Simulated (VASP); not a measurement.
# The defect V_F in a supercell of BaLiF3 (Pm-3m), part 6 of 10

Wanted: what the defect V_F costs in BaLiF3 (Pm-3m) and how the lattice relaxes round it. The start is a computed cell from the Materials Project.

VASP 6.6.1, plane waves and PAW; the level of theory is named at each step.

So far. Step 5 (Relaxing the atoms): The run ended after 3 ionic steps, 0.000 eV below its first step, once the forces on the free atoms met EDIFFG = -0.03. Step 5 (Relaxing the atoms): Energy at zero smearing: -3.81519 eV.

### Step 6. Relaxing the defect, spin collinear, charge 0 (continued)

Level of this step: PBEsol, spin-polarised, with small moments to start from; plane waves and PAW (Ba_sv, Li, F) (VASP).

Parts of OUTCAR (step 6):

```text
   k-points           NKPTS =      1   k-points in BZ     NKDIM =      1   number of bands    NBANDS=    304

   NELECT =     505.0000    total number of electrons

 E-fermi :   4.9409

 spin component 1
 k-point     1 :       0.0000    0.0000    0.0000
  band No.  band energies     occupation
    ...
    250      -0.7402      1.00000
    251      -0.7355      1.00000
    252      -0.7346      1.00000
    253       4.6729      1.00000
    254       5.7996      0.00000
    255       5.9166      0.00000
    256       7.0740      0.00000
    257       7.0753      0.00000
    258       7.2540      0.00000
    259       7.2541      0.00000
    ...

 spin component 2
 k-point     1 :       0.0000    0.0000    0.0000
  band No.  band energies     occupation
    ...
    248      -0.8622      1.00000
    249      -0.8553      1.00000
    250      -0.7392      1.00000
    251      -0.7347      1.00000
    252      -0.7338      1.00000
    253       5.6297      0.00000
    254       5.8357      0.00000
    255       6.1854      0.00000
    256       7.2048      0.00000
    257       7.2052      0.00000
    ...

  Total      -51.8911131    -51.8551393    -51.8468701      0.3051560      0.3059861      0.3093447
  in kB      -82.4806085    -82.4234284    -82.4102845      0.4850436      0.4863630      0.4917016
  external PRESSURE =     -82.4381071 kB  Pullay stress =       0.0000000 kB

 POSITION                                       TOTAL-FORCE (eV/Angst)
 -----------------------------------------------------------------------------------
      0.00117      7.95835      7.95723         0.007097     -0.002450     -0.005383
      3.98245      3.98259      3.97447         0.007145     -0.001000      0.004287
      3.98331     11.93975      7.95956        -0.010962      0.003673      0.000762
      7.96133      7.94664      3.96946         0.000090      0.001386     -0.001291
      3.98220      7.95268     11.93253         0.004430      0.006732      0.010132
      7.95978      3.97690      7.95432         0.003618      0.006688      0.009519
      7.96061     11.93809     11.93834        -0.003413      0.000554      0.001562
     11.94012      7.95362      7.96444         0.003213      0.004101     -0.016918
      7.96225      3.98959     11.92091        -0.002564      0.003789      0.007677
      3.98195      7.95747      7.96016        -0.007768     -0.005298     -0.005570
      3.98184      7.95544      3.97447        -0.006590      0.001564      0.007597
      7.96206     11.94898      7.96587        -0.001827      0.002120      0.000253
      3.98200      3.98542      7.96116         0.004193     -0.004701     -0.005742
      7.96050      7.96174     11.94000        -0.002397     -0.005140     -0.007035
      7.96052      7.94872      7.97090        -0.000746     -0.001157     -0.002696
     11.93827     11.94050     11.93297        -0.002647      0.002302      0.003497
      1.99328      1.98590      1.98780         0.001879      0.005079     -0.003115
      5.97193      5.97272      5.96892        -0.004310     -0.005618     -0.000372
      5.96995      5.96810      1.98975         0.006007     -0.002756     -0.001328
     10.03194      9.94740      5.96885        -0.004473     -0.001989      0.002428
      5.97375      1.98940      5.97047        -0.001228      0.000803     -0.005053
      9.95020      5.96963      9.94665        -0.004568     -0.005225      0.002529
      9.94713      5.96916      5.97399         0.008237     -0.003255     -0.007287
     13.93067      9.94689      9.94580        -0.001824      0.001770      0.003116
[...]
-----------------------------------------------------------------------------------
    total drift:                                0.056439      0.020665     -0.008510

  FREE ENERGIE OF THE ION-ELECTRON SYSTEM (eV)
  ---------------------------------------------------
  free  energy   TOTEN  =      -431.3116188853 eV

  energy  without entropy=     -431.3116188853  energy(sigma->0) =     -431.31161889

 magnetization (x)
# of ion       s       p       d       tot
------------------------------------------
    1        0.000  -0.000   0.001   0.002
    2        0.000  -0.000   0.002   0.002
    3        0.000  -0.000   0.002   0.002
    4        0.006   0.002   0.045   0.053
    5        0.000  -0.000   0.002   0.002
    6        0.000  -0.000   0.001   0.002
    7        0.000  -0.000   0.001   0.002
    8        0.000  -0.000   0.002   0.002
    9        0.006   0.002   0.045   0.053
   10        0.000  -0.000   0.002   0.002
   11        0.000  -0.000   0.002   0.002
   12        0.006   0.002   0.045   0.053
   13        0.000  -0.000   0.002   0.002
   14        0.000  -0.000   0.001   0.002
   15        0.006   0.002   0.045   0.053
   16        0.000  -0.000   0.002   0.002
   17        0.000   0.000   0.000   0.000
   18        0.000   0.000   0.000   0.000
   19        0.000   0.000   0.000   0.000
   20        0.007   0.013   0.000   0.020
   21       -0.000   0.000   0.000   0.000
   22        0.000   0.000   0.000   0.000
   23        0.000   0.000   0.000   0.000
[...]
--------------------------------------------------
tot          0.050   0.056   0.198   0.303

[... 5 parts as in an earlier step ...]

[... 4 further parts left out ...]
```

The steps of the relaxation:

| step | energy less that of the first step (eV) | largest force (eV/Å) |
| --- | --- | --- |
| 1 | 0.0000 | 0.4099 |
| 2 | -0.0352 | 0.2659 |
| 3 | -0.0636 | 0.1588 |
| 4 | -0.0645 | 0.1725 |
| 5 | -0.0747 | 0.1219 |
| 6 | -0.0816 | 0.0565 |
| 7 | -0.0844 | 0.0361 |
| 8 | -0.0854 | 0.0359 |
| 9 | -0.0864 | 0.0189 |

The atoms that moved most (Å):

| atom | dx | dy | dz | length |
| --- | --- | --- | --- | --- |
| Li27 | -0.079 | 0.005 | 0.032 | 0.085 |
| Li20 | 0.040 | 0.038 | -0.045 | 0.071 |
| F65 | -0.038 | -0.019 | -0.048 | 0.064 |
| Ba12 | 0.019 | 0.012 | 0.052 | 0.057 |
| F64 | 0.007 | -0.007 | 0.053 | 0.054 |
| Ba15 | 0.041 | 0.005 | -0.029 | 0.050 |
| F61 | -0.005 | -0.001 | 0.048 | 0.048 |
| F76 | -0.038 | -0.019 | -0.006 | 0.043 |

Numbers from this step:

* electronic cycles: 71
* electrons: 505
* free energy (TOTEN): -431.3116 eV
* Fermi energy: 4.941 eV
* moment of the cell, from the last line of the log: 1 μB

Spin moment in the PAW sphere by element, in μB:

| element | atoms | mean | spread (r.m.s.) | least | largest |
| --- | --- | --- | --- | --- | --- |
| Ba | 16 | 0.0147 | 0.0221 | 0.0020 | 0.0530 |
| Li | 16 | 0.0025 | 0.0066 | 0.0000 | 0.0200 |
| F | 47 | 0.0006 | 0.0015 | -0.0010 | 0.0040 |

The atoms nearest the centre:

| atom | distance (Å) | spin moment in the PAW sphere (μB) |
| --- | --- | --- |
| Li27 | 2.06 | 0.0200 |
| Li20 | 2.07 | 0.0200 |
| F65 | 2.79 | 0.0040 |
| F67 | 2.80 | 0.0040 |
| F66 | 2.80 | 0.0040 |
| F64 | 2.80 | 0.0040 |
| F56 | 2.81 | 0.0040 |
| F61 | 2.81 | 0.0040 |
| F76 | 2.81 | 0.0040 |
| F36 | 2.81 | 0.0040 |
| Ba12 | 2.83 | 0.0530 |
| Ba4 | 2.83 | 0.0530 |
| Ba15 | 2.83 | 0.0530 |
| Ba9 | 2.83 | 0.0530 |

Spin density in the ac plane at fractional y = 0.250, through the centre, with atoms of Ba and F within 0.45 Å of it.

Ten even steps from '_' (-0.005 e/Å³) to '@' (0.066 e/Å³), each cell a mean:
```
____________________::::____________..::..__________________________________
__________________________..............____________________________________
________________________..::::--====--::::....______..______________________
______....______....____..--==++********++--::..____....____......__________
______....::..____::..__..--++**##%%@@%%##**++--::____....__..::....________
______....::--::__..::____::++**%%@@@@@@@@%%##**==::____::..__::--::..______
________....::::..__....__..--++**##%%@@@@@@%%**++--..__..::__..::::....____
____________......____....__..::--==**########++==--..____....____......____
________________________..______..::----==++====--::..______....____________
____________________________________......::::::....________________________
____________________________________....____....______....__________________
____________________________________..::..____________::::..________________
____________________________________......________________....______________
____________________________________________________________________________
____________________________________________________________________________
____________________________________________________________________________
____________________________________________________________________________
____________________________________________________________________________
____________________________________________________________________________
____________________________________________________________________________
____________________________________________________________________________
____________________________________________________________________________
________________..__________________....____________________________________
________________........____________..::..__________________________________
```
Columns run along a (11.3 Å), rows up along c (11.3 Å). Atoms in or near the plane, at fractional coordinates: Ba at (0.25, 0.25), Ba at (0.25, 0.75), Ba at (0.75, 0.25), Ba at (0.75, 0.75), F at (0.00, 0.25), F at (0.25, 0.00), F at (0.00, 0.00), F at (0.00, 0.75), F at (0.25, 0.50), F at (0.00, 0.50), F at (0.50, 0.25), F at (0.75, 0.00), F at (0.50, 0.00), F at (0.75, 0.50) and more.

Valence density in the ac plane at fractional y = 0.250, through the centre, with atoms of Ba and F within 0.45 Å of it. It is the smooth field of the valence electrons, not physical close to the nuclei.

Ten steps, logarithmic in the rise over the least value, from '_' (0 e/Å³) to '@' (11 e/Å³), each cell a mean:
```
%%%%**==..____::++##%%%%++--..__..--**%%%%**==..____::++##%%##++--____..--**
==++==--..______::--++++==::..____..::==++==--..______::--++++==::..____..::
__..........::::::..........____________..........::::::::........__________
::..____..::========--::..____________________..::========--::..____..::----
##++::....--==++++++++==--..__________________..--==++++++++==--....::==**##
@@%%**--..::==++++--==++++--..__________________::==++++--==++++--::..--**@@
%%%%**==::..::==++++==++++==::..________________..::==++++==++++==--....==##
======--..____..--==++++++==::..____________________..--==++++++==--..__..::
........______....::------::::....__________________....::::----::::....____
::..________::------::....__....::----::..______..::------::....__....::----
##++--____..--++####**==..____::==**####++--..__..--++##%%**==..____::==**##
@@%%**::..__::++%%@@@@##==..__..--**@@@@%%**::..__::++%%@@@@##==..__..--**@@
%%%%##==::____::++##%%%%++--..__..--**%%%%##==::____::++##%%##++::____..--**
==++==--..______::--++++==::..____..::==++==--..______::--++++--::..____..::
__..........::::::::........____________..........::::::........____________
::..____..::========--::..____..::----::..____..::========--::..____..::----
##++::....--==++++++++==--....::==**####++::....--==++++++++==--....::==**##
@@%%**--..::==++++--==++++--....--**@@@@%%**--..::==++++--==++++--....--**@@
%%%%**==....::==++++==++++==::....==##%%%%**==::..::==++++==++++==::....==##
--====--..____..--==++++++==--..__..::--====--..____..--==++++++==--..__..::
........______....::::----::::....____........______....::::----::::....____
::..________::------::....__....::----::..______..::------::....__....::----
##++::____..--++####**==..____::==**####++::____..--++##%%**==..____::==**##
@@%%++::..__::++%%@@@@##==..__..--##@@@@%%++::____::++%%@@@@##==..__..--**@@
```
Columns run along a (11.3 Å), rows up along c (11.3 Å). Atoms in or near the plane, at fractional coordinates: Ba at (0.25, 0.25), Ba at (0.25, 0.75), Ba at (0.75, 0.25), Ba at (0.75, 0.75), F at (0.00, 0.25), F at (0.25, 0.00), F at (0.00, 0.00), F at (0.00, 0.75), F at (0.25, 0.50), F at (0.00, 0.50), F at (0.50, 0.25), F at (0.75, 0.00), F at (0.50, 0.00), F at (0.75, 0.50) and more.

The run ended after 9 ionic steps, 0.086 eV below its first step, once the forces on the free atoms met EDIFFG = -0.03.

The 2 first neighbours (Li) lie 1.99 Å from the site in the perfect crystal and 2.07 Å on average after the relaxation (+3.9 %).

Measured cost of this study's runs, whether or not they are used above (VASP), all on 1 × NVIDIA H100 80GB HBM3 (shared with other runs) with 1 MPI rank × 5 threads of AMD EPYC 7R13 (Zen 3), shared host:

| run | level | formula | atoms | charge | k-mesh | cutoff | wall time |
| --- | --- | --- | --- | --- | --- | --- | --- |
| cell relaxation | PBEsol | BaLiF3 | 5 | 0 | 4×4×4 | 520 eV | 8.8 s |
| DFPT phonons and dielectric response | PBEsol | BaLiF3 | 5 | 0 | 4×4×4 | 400 eV | 2.8 min |
| SCF | PBEsol | BaLiF3 | 80 | 0 | 1×1×1 | 400 eV | 26 s |
| relaxation of atoms | PBEsol | F | 2 | 0 | 1×1×1 | 400 eV | 6.8 s |
| relaxation of atoms | PBEsol, spin-polarised | Ba16Li16F47 | 79 | 0 | 1×1×1 | 400 eV | 3.8 min |
| partial density | PBEsol, spin-polarised | Ba16Li16F47 | 79 | 0 | 1×1×1 | 400 eV | 7.4 s |
| relaxation of atoms | PBEsol | Ba16Li16F47 | 79 | -1 | 1×1×1 | 400 eV | 2 min |
| partial density | PBEsol | Ba16Li16F47 | 79 | -1 | 1×1×1 | 400 eV | 5.4 s |
| relaxation of atoms | PBEsol | Ba16Li16F47 | 79 | +1 | 1×1×1 | 400 eV | 3.2 min |

(Part 6 of 10 ends here.)

[Lines on the potential files, build, host, timing and source positions are cut from VASP's logs without a mark.]

[Logs are printed without paths, hosts, clocks, repeated set-up lines and the standing remarks that a program may print on its own settings, such as how far it seeks lower states.]

[Hosts, paths, dates, database ids (printed as entryN), source tags and the programs' standing remarks are cut or masked in the printed files.]

[In band tables of VASP the shares of atoms and orbitals are scaled to a sum of 1 inside the atoms' spheres.]

[Runs that stopped without an error message from VASP are left out.]
